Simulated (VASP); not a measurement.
Computed results, one entry a study.

### The (0 0 1) face of HfSiSe: relaxation and electronic structure

The cell holds 10 atoms: 4 Hf, 4 Se and 2 Si. Cell: a = 3.630 Å, b = 3.630 Å, c = 27.330 Å, α = 90.0°, β = 90.0°, γ = 90.0°. It derives from HfSiSe. Vacuum lies along c.

```
method                                           : PBE; plane waves and PAW (Hf, Se, Si) (and 1 further level or step)
program                                          : VASP 6.6.1
settings of one run                              : PAW datasets (Hf, Se, Si), PAW release PBE 64, 4×4×1 k-mesh, ENCUT 300 eV, ISMEAR 0, SIGMA 0.05 eV
notes                                            : Values taken over the cell’s volume include its vacuum. Spin-orbit coupling is left out, which matters for the heavy elements here. The cell in the plane was kept as given and was not relaxed here.
work function of the slab                        : 3.77 eV
polarisability per area of the slab or monolayer : 1.32 Å
```

The slab did not keep its cut structure: Se moved by 1.52 Å. What follows belongs to the collapsed or reconstructed slab, not to this face of the crystal. The work function is 3.77 eV at the upper face and 4.23 eV at the lower, which was held as cut. The slab's composition differs from the bulk's (HfSiSe).

Measured cost of this study's runs, whether or not they are used above (VASP, PBE, Hf2SiSe2, 10 atoms, k-mesh 4×4×1, cutoff 300 eV), all on 2 MPI ranks of Intel Xeon 6975P-C (Granite Rapids), shared host:

| run | runs | wall time |
| --- | --- | --- |
| relaxation of atoms | 1 | 44 s |
| SCF and DOS | 1 | 28 s |
| SCF or partial density | 5 | 1.8 to 24 s each |

Unfinished runs aren't counted, among them the first leg of a relaxation that had to be continued: 3.8 min for Hf2SiSe2.

[Lines on the potential files, build, host, timing and source positions are cut from VASP's logs without a mark.]

[Logs are printed without paths, hosts, clocks, repeated set-up lines and the standing remarks that a program may print on its own settings, such as how far it seeks lower states.]

[Hosts, paths, dates, database ids (printed as entryN), source tags and the programs' standing remarks are cut or masked in the printed files.]

[In band tables of VASP the shares of atoms and orbitals are scaled to a sum of 1 inside the atoms' spheres.]

[Runs that stopped without an error message from VASP are left out.]
